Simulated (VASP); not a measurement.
Sb, 5 atoms in the cell. The cell holds a slab with vacuum, 5 atoms: a = 3.334 Å, b = 3.334 Å, c = 25.430 Å, α = 90.00°, β = 90.00°, γ = 90.00°. 

```yaml
Program: VASP 6.6.1
Task: relaxation of the atoms
Functional: PBEsol
Potentials_or_basis: VASP PAW PBE potentials, release 64 (Sb)
Cutoff: 520 eV
k_mesh: 11 × 11 × 1
Occupations: fermi-dirac, width 0.1 eV
Spin: no spin polarisation
Dipole_correction: yes
Further_INCAR_settings: ALGO = Normal; EDIFF = 1e-07; IBRION = 2; EDIFFG = -0.01; NSW = 60
```

Potentials or basis: VASP PAW PBE potentials, release 64 (Sb).

Command:

```console
$ cat potpaw_PBE.64/Sb/POTCAR > POTCAR
$ mpirun -np 1 vasp_std > vasp.out
```

Hardware: 1 thread of Oxide Virtual Turin-like Processor, with other jobs on the host.

Q: How long does it take, and how much memory?

A: It took 21 min on 1 thread of Oxide Virtual Turin-like Processor (shared host), peak memory 0.41 GiB. Counts: scf iterations 186, k points 21, ion steps 17.

Refining the calculation:

There is a warning in the output of the VASP run above:

```
Your highest band is occupied at some k-points! Unless you are
performing a calculation for an insulator or semiconductor, without
unoccupied bands, you have included TOO FEW BANDS!! Please increase
the parameter NBANDS in file INCAR to ensure that the highest band
is unoccupied at all k-points. It is always recommended to include
a few unoccupied bands to accelerate the convergence of
molecular-dynamics runs (even for insulators or semiconductors),
since the presence of unoccupied bands improves wavefunction
prediction and helps to suppress 'band-crossings'.
```

With 16 bands the highest one wasn't always empty. A run without an empty band can't tell whether further states should be occupied, and if they should, its results are off.

So the calculation was run again with this line in the INCAR, and nothing else changed:

```
NBANDS = 23
```

The warning no longer appears.

|  | first run | second run |
| --- | --- | --- |
| pressure (GPa) | 0.41 | 0.24 |

Here the changes are small in absolute terms, which could only be known by checking.

Both runs used VASP 6.6.1, the later one in a build with local bug fixes. The second took 16 min on one core of an Intel Xeon Platinum 8375C, on a shared host.
